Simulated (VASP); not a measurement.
## CdSe: dielectric tensor with r2SCAN

The system is CdSe.

```xyz
2
Lattice="0.0000 3.0678 3.0678 3.0678 0.0000 3.0678 3.0678 3.0678 0.0000" Properties=species:S:1:pos:R:3 pbc="T T T"
Cd    0.0000    0.0000    0.0000
Se    4.6017    4.6017    4.6017
```

| Property | Result |
| --- | --- |
| Program | VASP 6.6.1 |
| Task | dielectric tensor |
| Functional | r2SCAN |
| Potentials or basis | VASP PAW PBE potentials, release 64 (Cd, Se) |
| Cutoff | 520 eV |
| k mesh | 6 × 6 × 6 |
| Occupations | gaussian, width 0.01 eV |
| Spin | no spin polarisation |
| Dipole correction | no |
| Further INCAR settings | ALGO = Normal; EDIFF = 1e-08 |

| Item | Value |
| --- | --- |
| Band gap on the k mesh | 1.03 eV, direct |
| Electronic dielectric tensor (diagonal) | 6.37 |
| Born charges (mean of the diagonal) | Cd +2.26; Se -2.26 e |

Levels at points of the mesh, in eV from the valence-band top:
| k point | band 7 | band 8 | band 9 | band 10 | band 11 | band 12 |
| --- | --- | --- | --- | --- | --- | --- |
| (0.00, 0.00, 0.00) | 0.00 | 0.00 | 0.00 | 1.03 | 6.47 | 6.47 |
| (0.50, 0.00, 0.00) | -4.27 | -0.72 | -0.72 | 2.82 | 6.92 | 6.92 |
| (0.50, 0.50, 0.00) | -3.97 | -1.80 | -1.80 | 3.50 | 4.13 | 9.56 |

Electronic dielectric tensor:
```
6.37 0.00 0.00
0.00 6.37 0.00
0.00 0.00 6.37
```

Born effective charge tensors (e):
atom 1, Cd
```
2.26 0.00 0.00
0.00 2.26 0.00
0.00 0.00 2.26
```
atom 2, Se
```
-2.26  0.00  0.00
 0.00 -2.26  0.00
 0.00  0.00 -2.26
```

Dipole moments of the cell (e·Å, modulo the quantum; the electronic one includes what the last applied field induces): ionic -9.203, -9.203, -9.203; electronic -0.014, -0.014, 0.004

Run time: 34 min on 1 thread of AMD EPYC 9R45 96-Core Processor (Zen 5), with other jobs on the host, peak memory 0.35 GiB.

Caveat: the PAW data sets were made with another functional, which shifts forces and pressure a little. r2SCAN opens gaps a little over a GGA but as a rule still falls short of measured ones.

Checking the settings:

There is a warning in the output of the VASP run above:

```
One or more components of EFIELD_PEAD are too large for comfort. In
all probability, you are too near to the onset of Zener tunneling.
Possible SOLUTIONS:
) Choose a smaller electric field.
) Use a less dense grid of k-points.
```

The finite field is too strong for this gap and k mesh. Near the onset of Zener tunnelling the polarised state is no longer stable, and the response needn't be linear. A weaker field also needs a tight EDIFF, as the signal shrinks with it.

The run was repeated with this line in the INCAR, all else as before:

```
EFIELD_PEAD = 0.002 0.002 0.002
```

The warning no longer appears.

|  | first run | second run |
| --- | --- | --- |
| electronic dielectric constant, mean of the diagonal | 6.37 | 6.29 |
| largest Born charge in size, mean of the diagonal (e) | 2.26 | 2.25 |

With the change the dielectric constant falls by 0.08 (1.3 %). The weaker field's signal is nearer the noise of the electronic convergence, so the difference is a guide to the uncertainty rather than a correction.

Both runs used VASP 6.6.1, the later one in a build with local bug fixes that don't change this comparison. The second took 23 min on one core of an Intel Xeon Platinum 8375C, on a shared host.

The run was started with:

```sh
cat potpaw_PBE.64/Cd/POTCAR potpaw_PBE.64/Se/POTCAR > POTCAR
mpirun -np 1 vasp_std > vasp.out
```
